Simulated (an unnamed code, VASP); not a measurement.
**MgBe2S3 in VASP and in the unnamed code**

```xyz
6
Lattice="3.8518 0.0000 0.0000 0.0000 3.8518 0.0000 0.0000 0.0000 8.4823" Properties=species:S:1:pos:R:3 pbc="T T T"
Mg    0.0000    0.0000    0.0000
Be    1.9259    0.0000    4.2412
Be    0.0000    1.9259    4.2412
S     1.9259    1.9259    7.3949
S     1.9259    1.9259    1.0874
S     1.9259    1.9259    4.2412
```

Alike in both runs: functional PBE; k mesh 10 × 10 × 6; occupations gaussian, width 0.1 eV; no spin polarisation.

The unnamed code relaxed the structure, and its values are those at the end. VASP's run is a single point on that final structure, the one shown.

```csv
,VASP,unnamed code
version,VASP 6.6.1,unnamed code
potentials or method,"VASP PAW PBE potentials, release 64 (Mg_sv, Be, S), cutoff 600 eV","scalar-relativistic, plane waves, PAW"
valence electrons in the cell,32,32
```

|  | VASP | unnamed code | unnamed code less VASP |
| --- | --- | --- | --- |
| gap on the k mesh at the Fermi level (eV) | none | none | - |
| rms of the force components (eV/Å) | 0.029 | 0.000 | -0.0285 |

A gap of «none» marks a metal or a gap that the smearing closes.

Noted on VASP's run: the cutoff is short for stress, so the pressure is rough.

A closer look at the VASP input:

There is a fault in the input of the VASP run above. ENCUT = 600 eV leaves little margin over the default cutoff (ENMAX) of the Mg_sv potential. An incomplete basis shows most in the stress, where it acts as a false pressure (Pulay stress), and so also in a relaxed cell. The usual choice for stresses is about 1.3 times the largest ENMAX.

The run was repeated with this line in the INCAR, all else as before:

```
ENCUT = 650
```

|  | first run | second run |
| --- | --- | --- |
| pressure (GPa) | -0.13 | -0.17 |
| largest force on an atom (eV/Å) | 0.086 | 0.086 |

Here the changes are small in absolute terms, which could only be known by checking.

Both runs used VASP 6.6.1, the later one in a build with local bug fixes that don't change this comparison.

Launch commands:

- VASP: `mpirun -np 1 vasp_std > vasp.out`
- unnamed code: `dft run input.yaml --threads 1 --pin off --max-ram 2560MiB --backend cpu --events-out ev --progress --plain --runs-dir out`
